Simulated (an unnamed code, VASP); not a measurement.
## One calculation of GaSb4, two programs

```xyz
5
Lattice="4.5054 0.0000 0.0000 0.0000 4.5054 0.0000 0.0000 0.0000 7.8311" Properties=species:S:1:pos:R:3 pbc="T T T"
Ga    2.2527    2.2527    0.0000
Sb    0.0000    2.2527    5.6918
Sb    2.2527    0.0000    5.6918
Sb    0.0000    2.2527    2.1393
Sb    2.2527    0.0000    2.1393
```

Alike in both runs: task relaxation of cell and atoms; functional PBE; k mesh 4 × 4 × 2; occupations gaussian, width 0.1 eV; no spin polarisation.

|  | VASP | unnamed code |
| --- | --- | --- |
| version | VASP 6.6.1 | unnamed code |
| potentials or method | VASP PAW PBE potentials, release 64 (Ga_d, Sb), cutoff 600 eV | scalar-relativistic, plane waves, PAW |
| valence electrons in the cell | 33 | 73 |

```csv
,VASP,unnamed code,unnamed code less VASP
"gap on the k mesh at the Fermi level, each at its own relaxed structure (eV)",none,none,-
relaxed volume (Å³/atom),29.55,29.56,+0.015
relaxed length of the cell vector where the two differ most in proportion (Å),7.349,7.344,-0.0049
```

A gap of «none» marks a metal or a gap that the smearing closes. VASP's potentials hold 33 valence electrons a cell and the unnamed code's 73, so a difference there can come from the potentials and not from the codes.

The k mesh is coarse, so the values compare programs but aren't converged. Spin-orbit coupling is off throughout.

Time and hardware:

|  | VASP | unnamed code |
| --- | --- | --- |
| wall time | not given | 84 s |
| run on | 1 core | 1 thread |
| processor | Intel Xeon 6975P-C (Granite Rapids) | Intel Xeon at 2.5 GHz (Skylake/Cascade Lake) |
| launch command | `mpirun -np 1 vasp_std > vasp.out` | `dft run input.yaml --threads 1 --pin off --max-ram 2560MiB --backend cpu --events-out ev --progress --plain --runs-dir out` |

Each time is that of a single run on a host shared with other jobs, which can slow it. The unnamed code's time covers its whole relaxation, of 7 steps. The unnamed code was a development build.

A closer look at the VASP input:

There is a warning in the output of the VASP run above:

```
Your highest band is occupied at some k-points! Unless you are
performing a calculation for an insulator or semiconductor, without
unoccupied bands, you have included TOO FEW BANDS!! Please increase
the parameter NBANDS in file INCAR to ensure that the highest band
is unoccupied at all k-points. It is always recommended to include
a few unoccupied bands to accelerate the convergence of
molecular-dynamics runs (even for insulators or semiconductors),
since the presence of unoccupied bands improves wavefunction
prediction and helps to suppress 'band-crossings'.
```

With 20 bands the highest one wasn't always empty. A run without an empty band can't tell whether further states should be occupied, and if they should, its results are off.

The run was repeated with this line in the INCAR, and nothing else changed:

```
NBANDS = 28
```

The warning no longer appears.

|  | first run | second run |
| --- | --- | --- |
| relaxed volume per atom (Å³) | 29.55 | 29.44 |
| relaxed length of the third cell vector (Å) | 7.349 | 7.339 |

Here the values hardly move, which could only be known by checking.

Both runs used VASP 6.6.1, the later one in a build with local bug fixes.
